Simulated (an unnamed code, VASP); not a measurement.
# TaAl35N36 (Ta_Al): VASP beside the unnamed code, part 2 of 2

One calculation is typed for both programs; each brings its own data sets. How far apart do they land? Of the first pair: The structure shown is the start of the unnamed-code relaxation below; VASP solves that cell, so the two are compared at the walk's first step.

VASP 6.6.1 and the unnamed code.

So far: The structure; the unnamed code: relaxation, r2SCAN.

## (3) VASP: single point, r2SCAN, start cell, pair 1

Level of this step: r2SCAN; plane waves and PAW (Al, N, Ta_pv) (VASP).

The same cell, functional and mesh now go to VASP, with its own data sets.

Lines of VASP's logs that name or quote its potential files are left out.

INCAR

```
SYSTEM = TaAl35N36
PREC = Accurate
ENCUT = 580
EDIFF = 1E-06
NELM = 120
ISMEAR = 0
SIGMA = 0.01
LREAL = Auto
ALGO = Normal
METAGGA = R2SCAN
LASPH = .TRUE.
NBANDS = 200
LORBIT = 11
LWAVE = .FALSE.
LCHARG = .FALSE.
ISIF = 2
ISYM = 0
GGA_COMPAT = .FALSE.
EFERMI = MIDGAP
LMIXTAU = .TRUE.
NCORE = 2
```

POSCAR

```
TaAl35N36
1.0
    9.3195655359      0.0000000860      0.0000000000
   -4.6597828424      8.0709804634      0.0000000000
    0.0000000000      0.0000000000      9.9564777190
Al N Ta
35 36 1
Direct
    0.2202231954      0.1110617211      0.2449324017
    0.1117382872      0.2243768274      0.4949121707
    0.2203126612      0.1152597241      0.7495379602
    0.1049455684      0.2189567921      0.9991428978
    0.2210457718      0.4487800457      0.2478499997
    0.1149110913      0.5543048965      0.4969496382
    0.2238334031      0.4461066406      0.7543839510
    0.1082561713      0.5543265792      0.0040545745
    0.2209929825      0.7724015700      0.2475133345
    0.1070833939      0.8828691908      0.4988952057
    0.2175016482      0.7773243920      0.7468832061
    0.1057517675      0.8888853124      0.9993360384
    0.5612011331      0.1117933510      0.2501125469
    0.4452119292      0.2279288087      0.4996935804
    0.5592060785      0.1171577550      0.7486804280
    0.4412742267      0.2231142759      0.0032401299
    0.5505950025      0.4432404426      0.2523625393
    0.5583164250      0.4413876317      0.7478813502
    0.4409360836      0.5578381688      0.0012908462
    0.5571897047      0.7837622679      0.2498646680
    0.4434652889      0.8936383869      0.5003363780
    0.5498184856      0.7733487872      0.7508088916
    0.4412318973      0.8907579438      0.0024044930
    0.8832139279      0.1061307146      0.2494190285
    0.7785750641      0.2221904688      0.5045654841
    0.8835596770      0.1067333675      0.7476054494
    0.7769751890      0.2174200447      0.0023992703
    0.8941576614      0.4499003485      0.2496506365
    0.7741317661      0.5494991536      0.4987175325
    0.8857589776      0.4441088589      0.7454234529
    0.7826042989      0.5611720848      0.0005614717
    0.8908364414      0.7837040310      0.2484893825
    0.7727025594      0.8863402614      0.5024815142
    0.8870880258      0.7718160082      0.7487996469
    0.7793284346      0.8873802837      0.9952348892
    0.2212550160      0.1121671630      0.4451446711
    0.1164358204      0.2226275975      0.1918562020
    0.2280119457      0.1155792638      0.9393869262
    0.1081181575      0.2180303866      0.6939994439
    0.2260372503      0.4488992381      0.4435558563
    0.1116747155      0.5524418019      0.1942594615
    0.2197109109      0.4462654813      0.9439733875
    0.1126706394      0.5516946808      0.6882182829
    0.2192201566      0.7748652112      0.4362088805
    0.1112567065      0.8895951394      0.1953836542
    0.2216336703      0.7820307594      0.9430202392
    0.1087623838      0.8897056588      0.6946550974
    0.5583902535      0.1153226620      0.4367792630
    0.4483454010      0.2225909194      0.1867890485
    0.5616817434      0.1145269718      0.9397287137
    0.4442626237      0.2168520875      0.6895161315
    0.5598757896      0.4440604172      0.4376994679
    0.4500165581      0.5563213765      0.1915121044
    0.5602648447      0.4441434307      0.9382848296
    0.4388156294      0.5549657793      0.6901460731
    0.5596043121      0.7804314458      0.4441533567
    0.4391570511      0.8889476309      0.1897275375
    0.5512870504      0.7720327141      0.9390480513
    0.4419232579      0.8925282368      0.6903227420
    0.8930361059      0.1137856704      0.4367103631
    0.7734240270      0.2237507502      0.1895418293
    0.8943588845      0.1152444771      0.9384375945
    0.7828245081      0.2244914284      0.6874955374
    0.8865086632      0.4439899142      0.4449832687
    0.7724108024      0.5510999505      0.1922797453
    0.8837170091      0.4430184090      0.9378559631
    0.7779862124      0.5587452421      0.6862935059
    0.8897660123      0.7835111177      0.4407862021
    0.7775639486      0.8849002876      0.1869359881
    0.8923620542      0.7779511983      0.9442907688
    0.7726050388      0.8837399577      0.6890260987
    0.4503452207      0.5600784170      0.4991864734
```

KPOINTS

```
Points of the shifted mesh
1
Reciprocal
 0.2500000000  0.2500000000  0.2500000000 1
```

The projector-augmented-wave data sets are Al, N and Ta_pv (PBE family, release 64).

Command:

```
$ mpirun -np 8 vasp_std
```

Numbers of over 12 decimals in the logs are rounded to 6 here.

The program printed:

```text
[banner, memory and clock lines left out]
running    8 mpi-ranks, on    1 nodes
[...]
|                                                                             |
|               ----> ADVICE to this user running VASP <----                  |
|                                                                             |
|     You enforced a specific xc type in the INCAR file but a different       |
|     [... a line on the potential file left out ...]
|     I HOPE YOU KNOW WHAT YOU ARE DOING!                                     |
|                                                                             |

 LDA part: xc-table for (None), standard interpolation
 POSCAR, INCAR and KPOINTS ok, starting setup
[...]
entering main loop
       N       E                     dE             d eps       ncg     rms          rms(c)
DAV:   1     0.126819765421E+04    0.12682E+04   -0.15476E+05   400   0.153E+03
DAV:   2    -0.726449633406E+03   -0.19946E+04   -0.19133E+04   488   0.314E+02
DAV:   3    -0.884109828483E+03   -0.15766E+03   -0.15572E+03   480   0.950E+01
DAV:   4    -0.887103911549E+03   -0.29941E+01   -0.29676E+01   480   0.133E+01
[...]
DAV:  70    -0.725491336713E+03    0.39251E-04   -0.12188E-04   512   0.234E-02    0.313E-01
DAV:  71    -0.725491292903E+03    0.43810E-04   -0.52473E-05   480   0.155E-02    0.291E-01
DAV:  72    -0.725491293107E+03   -0.20443E-06   -0.79592E-06   464   0.811E-03
   1 F= -.72549129E+03 E0= -.72549084E+03  d E =-.898398E-03
```

From OUTCAR (step 3):

```text
 POSITION                                       TOTAL-FORCE (eV/Angst)
 -----------------------------------------------------------------------------------
      1.53486      0.89638      2.43866         1.347411      0.010714      1.284948
     -0.00420      1.81094      4.92758        -0.035864     -0.672009      1.262037
      1.51613      0.93026      7.46276         0.858003     -0.653483      0.044531
     -0.04224      1.76720      9.94794         1.611258      0.926154      0.160009
     -0.03117      3.62210      2.46771         1.568626     -1.066701      0.149484
     -1.51202      4.47378      4.94787        -1.533992      0.167811      1.072801
      0.00727      3.60052      7.51101        -0.810848     -0.598969      0.035527
     -1.57414      4.47396      0.04037        -0.412955      0.312917     -1.297540
     -1.53966      6.23404      2.46436        -0.800082      1.194539      0.376780
     -3.11601      7.12562      4.96724        -0.076200      1.052339      0.315947
     -1.59514      6.27377      7.43633         0.720981     -0.192337      0.760115
     -3.15645      7.17418      9.94987         1.526934      0.881179      0.392228
      4.70922      0.90228      2.49024        -1.579236      0.181670     -0.106619
      3.08708      1.83961      4.97519         0.523964     -1.536747     -0.107720
[...]
-----------------------------------------------------------------------------------
    total drift:                               -0.005847     -0.000482     -0.016317

  FREE ENERGIE OF THE ION-ELECTRON SYSTEM (eV)
  ---------------------------------------------------
  free  energy   TOTEN  =      -725.4912931071 eV

  energy  without entropy=     -725.4903947095  energy(sigma->0) =     -725.49084391
```

The run ends at a pressure of 3.84 GPa, with forces up to 4.8 eV/Å.

## (4) Side by side

Known differences besides the potentials themselves: VASP keeps PBE cores, the unnamed code makes them for the functional; fixed occupations in the unnamed code, narrow Gaussian smearing in VASP; the data sets hold 298 valence electrons in the unnamed code (on its PAW soft_1 files) and 296 in VASP; the cutoff is 500 eV in the unnamed code and 580 eV in VASP (PREC = Accurate, projectors in real space). Total energies have different zeros and are not compared.

Forces on 8 of the 72 atoms, those with the largest forces and the largest differences (eV/Å; atoms numbered as in POSCAR):

```
atom         unnamed x, y, z            VASP x, y, z
Al17   1.514, -0.729, -1.390   1.517, -0.731, -1.383
Al28   -1.482, -1.053, 0.747   -1.478, -1.060, 0.746
Al33    1.776, 1.317, -0.083    1.764, 1.347, -0.089
 N40  -3.016, -2.756, -1.699  -3.115, -2.797, -1.781
 N52   2.458, -2.024, -1.100   2.641, -2.112, -1.150
 N55    0.414, -0.485, 4.270    0.418, -0.505, 4.432
 N56   -0.778, 3.983, -1.909   -0.797, 4.234, -2.011
Ta72    0.098, 0.302, -1.492   -0.005, 0.202, -1.380
```

The forces differ by 31 meV/Å r.m.s., which is 3.2 % of the r.m.s. force of 0.966 eV/Å (both taken over all components). VASP's last cycles still show a density residual of 3e-02, so its state may not be settled.

## (5) the unnamed code: relaxation, r2SCAN

This run makes the geometry at which the two programs are then compared.

The structure compared here is the end of the unnamed-code relaxation.

This is the run of step 2 again, met here at its other cell.

## (6) VASP: single point, r2SCAN, relaxed atoms in a fixed cell, pair 2

The same cell, functional and mesh now go to VASP, with its own data sets.

INCAR is that of step 3.

POSCAR

```
TaAl35N36
1.0
    9.3195655372      0.0000000854      0.0000000000
   -4.6597828426      8.0709804647      0.0000000000
    0.0000000000      0.0000000000      9.9564777200
Al N Ta
35 36 1
Direct
    0.2220801449      0.1109971100      0.2499869565
    0.1057925537      0.2142034638      0.5019522741
    0.2220872483      0.1107644483      0.7505580932
    0.1100454777      0.2206696093      0.9979632547
    0.2127229415      0.4400708721      0.2416574622
    0.1104135158      0.5559652395      0.5044091791
    0.2245420545      0.4470457332      0.7501734393
    0.1097103273      0.5561485043      0.9981397157
    0.2226328852      0.7772716472      0.2493864655
    0.1121947471      0.8877281319      0.4996153704
    0.2220790664      0.7778920765      0.7506638714
    0.1109196634      0.8889736333      0.0007009610
    0.5545710330      0.1115200272      0.2511943017
    0.4457058942      0.2198799170      0.5035040137
    0.5564617239      0.1125642237      0.7516513443
    0.4441162446      0.2227511505      0.0001940022
    0.5575116944      0.4424501177      0.2527024907
    0.5549791065      0.4448755176      0.7490733171
    0.4442415589      0.5557199802      0.0020963234
    0.5598426761      0.7871610263      0.2417369728
    0.4439705822      0.8895738702      0.5044045327
    0.5528551551      0.7754220839      0.7501379460
    0.4438041680      0.8902695951      0.9981337352
    0.8888816905      0.1110579359      0.2499404804
    0.7775658304      0.2224004744      0.4995828795
    0.8880918861      0.1118190945      0.7503372673
    0.7773822261      0.2225664647      0.0013921124
    0.8883495829      0.4453338410      0.2511860939
    0.7799819966      0.5541688111      0.5034530575
    0.8874166335      0.4434934336      0.7516779722
    0.7772209204      0.5558589449      0.0002391541
    0.8888449828      0.7778868950      0.2500097379
    0.7857660465      0.8941935547      0.5019821204
    0.8891650981      0.7777686979      0.7505287547
    0.7792566473      0.8899135510      0.9979087097
    0.2227295590      0.1105760821      0.4412305498
    0.1094292344      0.2189892586      0.1872839491
    0.2217357099      0.1106357158      0.9405262720
    0.1110709207      0.2222764835      0.6916584367
    0.1960947902      0.4262764064      0.4312450586
    0.1086721891      0.5563024201      0.1876615723
    0.2222279987      0.4447196190      0.9426152164
    0.1092210851      0.5546437237      0.6938339092
    0.2233492841      0.7765967834      0.4399065691
    0.1112752241      0.8885727681      0.1912046331
    0.2215040280      0.7784824940      0.9403215425
    0.1112826058      0.8886363300      0.6900554306
    0.5544971146      0.1095632164      0.4414603874
    0.4437740740      0.2220567601      0.1905147760
    0.5559860531      0.1128378974      0.9413930815
    0.4439989435      0.2212978053      0.6929871691
    0.5635984783      0.4361584533      0.4425485359
    0.4435251258      0.5562600141      0.1994119081
    0.5546291292      0.4453728301      0.9421828015
    0.4449949146      0.5549249354      0.6910372008
    0.5737636586      0.8040160068      0.4313387493
    0.4435776655      0.8911617382      0.1876581879
    0.5552026429      0.7777671202      0.9425856476
    0.4453281411      0.8907850401      0.6938163981
    0.8890136449      0.1109615024      0.4402587255
    0.7775970342      0.2222905661      0.1921085411
    0.8879248003      0.1120458254      0.9399102122
    0.7776842012      0.2222987784      0.6904003998
    0.8904189496      0.4454729659      0.4414564889
    0.7778381917      0.5562623098      0.1905615849
    0.8871412591      0.4439657328      0.9414639850
    0.7785752348      0.5558050327      0.6929723424
    0.8893344496      0.7772117684      0.4412656031
    0.7809292853      0.8905675444      0.1872071040
    0.8892810759      0.7781821500      0.9404785510
    0.7776235966      0.8887926031      0.6916900485
    0.4332601430      0.5668037741      0.4690819529
```

KPOINTS is that of step 3.

Command:

```
$ mpirun -np 8 vasp_std
```

The program printed:

```text
[banner, memory and clock lines left out]
running    8 mpi-ranks, on    1 nodes
[...]
[... a notice as in an earlier step ...]

 LDA part: xc-table for (None), standard interpolation
 POSCAR, INCAR and KPOINTS ok, starting setup
[...]
entering main loop
       N       E                     dE             d eps       ncg     rms          rms(c)
DAV:   1     0.125658416830E+04    0.12566E+04   -0.15476E+05   400   0.153E+03
DAV:   2    -0.738537809236E+03   -0.19951E+04   -0.19225E+04   504   0.313E+02
DAV:   3    -0.887260102797E+03   -0.14872E+03   -0.14712E+03   480   0.915E+01
DAV:   4    -0.889986409285E+03   -0.27263E+01   -0.27022E+01   480   0.126E+01
[...]
DAV:  21    -0.729538855662E+03   -0.13322E-04   -0.40078E-06   384   0.668E-03    0.711E-03
DAV:  22    -0.729538859232E+03   -0.35699E-05   -0.16887E-06   288   0.472E-03    0.328E-03
DAV:  23    -0.729538859267E+03   -0.34950E-07   -0.37919E-07   248   0.189E-03
   1 F= -.72953886E+03 E0= -.72953886E+03  d E =0.000000E+00
```

Parts of OUTCAR (step 6):

```text
 POSITION                                       TOTAL-FORCE (eV/Angst)
 -----------------------------------------------------------------------------------
      1.55247      0.89586      2.48899         0.001225     -0.001116     -0.004249
     -0.01220      1.72883      4.99768        -0.000833      0.002138      0.008055
      1.55362      0.89398      7.47291         0.001572     -0.000886     -0.003974
     -0.00270      1.78102      9.93620        -0.001081      0.001995     -0.001062
     -0.06815      3.55180      2.40606         0.007238     -0.003632      0.001143
     -1.56167      4.48718      5.02214         0.005079      0.001458      0.000466
      0.00950      3.60810      7.46909        -0.008584      0.001410      0.001361
     -1.56908      4.48866      9.93796         0.000284      0.001531     -0.003893
     -1.54708      6.27334      2.48301        -0.000451      0.000855     -0.007541
     -3.09101      7.16484      4.97441        -0.000223     -0.000245     -0.004316
     -1.55513      6.27835      7.47397         0.002303     -0.002550     -0.002830
     -3.10870      7.17489      0.00698         0.001232     -0.000699      0.005366
      4.64870      0.90008      2.50101        -0.001057     -0.000562      0.004064
      3.12919      1.77465      5.01313         0.000987      0.001647      0.004244
[...]
-----------------------------------------------------------------------------------
    total drift:                                0.005156     -0.001300     -0.060544

  FREE ENERGIE OF THE ION-ELECTRON SYSTEM (eV)
  ---------------------------------------------------
  free  energy   TOTEN  =      -729.5388592672 eV

  energy  without entropy=     -729.5388592672  energy(sigma->0) =     -729.53885927
```

The run ends at a pressure of 1.81 GPa, with forces up to 0.11 eV/Å.

## (7) Comparison

What differs besides the data sets and the points named for the pairs above, as far as they apply: the data sets hold 298 valence electrons in the unnamed code (on its PAW soft_1 files) and 296 in VASP. Total energies have different zeros and are not compared.

The two programs side by side:

```
              quantity  unnamed  VASP  difference
gap on the k mesh (eV)   0.661  0.653      +0.007
```

The largest component of a force difference here is 101 meV/Å. A gap on the mesh is an upper bound, since the band edges may lie between its points; neither run holds spin-orbit coupling, which can move the band edges of a compound of Ta.

## (8) What came out

```yaml
r_m_s_force_difference_single_point_r2scan_start_cell_pair_1: 3.2 % of the r.m.s. force
r_m_s_force_difference_single_point_r2scan_relaxed_atoms_in_a_fixed_cell_pair_2: 12 meV/Å
```

What this shows: The r.m.s. force difference is 3.2 % of the r.m.s. force (single point, r2SCAN, start cell, pair 1), beyond the 3 % picked in this series as the mark of a large difference. The data sets hold unlike numbers of valence electrons (298 in the unnamed code and 296 in VASP), so part of the differences may come from the potentials. What causes the difference of the single point, r2SCAN, start cell, pair 1 pair stays open here. What causes the difference of the single point, r2SCAN, relaxed atoms in a fixed cell, pair 2 pair stays open here. Such differences can come from data sets, numerical settings and the points named under the comparisons, not from the functional's error against experiment.

## Going back: the electronic cycle stopped too early

The electronic cycle of VASP's single point in step 3 ended like this:

```text
DAV:  70    -0.725491336713E+03    0.39251E-04   -0.12188E-04   512   0.234E-02    0.313E-01
DAV:  71    -0.725491292903E+03    0.43810E-04   -0.52473E-05   480   0.155E-02    0.291E-01
DAV:  72    -0.725491293107E+03   -0.20443E-06   -0.79592E-06   464   0.811E-03
```

It met EDIFF = 1e-06 eV while the density's residual, rms(c) in the last column, was still 0.029. EDIFF only tests the change in energy from one step to the next, and that can pause while the density is still moving.

The rerun has a tighter EDIFF. Changes to INCAR:

```diff
-EDIFF = 1E-06
+EDIFF = 1E-09
-NELM = 120
+NELM = 300
```

Started by `mpirun -np 16 vasp_std`, it ends with:

```text
DAV: 118    -0.725491141323E+03   -0.14697E-08   -0.63281E-09   232   0.386E-05    0.824E-04
DAV: 119    -0.725491141325E+03   -0.19354E-08   -0.23439E-09   224   0.331E-05    0.107E-03
DAV: 120    -0.725491141325E+03    0.48021E-09   -0.53979E-10   224   0.298E-05
   1 F= -.72549114E+03 E0= -.72549045E+03  d E =-.138973E-02
```

The runs of the test:

| run | EDIFF (eV) | last rms(c) | energy (eV) | pressure (GPa) | largest force (eV/Å) |
| --- | --- | --- | --- | --- | --- |
| first run | 1e-06 | 2.9e-02 | -725.4908 | 3.84 | 4.754 |
| the same again | 1e-06 | 4.9e-03 | -725.4904 | 3.83 | 4.675 |
| test | 1e-08 | 1.3e-03 | -725.4904 | 3.84 | 4.673 |
| rerun | 1e-09 | 1.1e-04 | -725.4904 | 3.84 | 4.677 |

The last step of the series changes these results by at most 0.0001 eV, 0.01 GPa and 0.004 eV/Å, which is about how well the rerun is converged in this setting. The first run was on 8 MPI ranks of Intel Xeon 6975P-C (Granite Rapids), shared host. The new runs used another build of VASP 6.6.1, on 16 MPI ranks of AMD EPYC (Zen 3) in a virtual machine, shared host.

Single force components change by up to 0.186 eV/Å. The new values replace the first ones. The other numbers above are still those of the first settings.

The r.m.s. difference from the unnamed code's forces goes from 31 to 26 meV/Å.

[Lines on the potential files, build, host, timing and source positions are cut from VASP's logs without a mark.]

[Logs are printed without paths, hosts, clocks, repeated set-up lines and the standing remarks that a program may print on its own settings, such as how far it seeks lower states.]

[Hosts, paths, dates, database ids (printed as entryN), source tags and the programs' standing remarks are cut or masked in the printed files.]

[VASP runs that did not converge can be left out without a line of their own.]
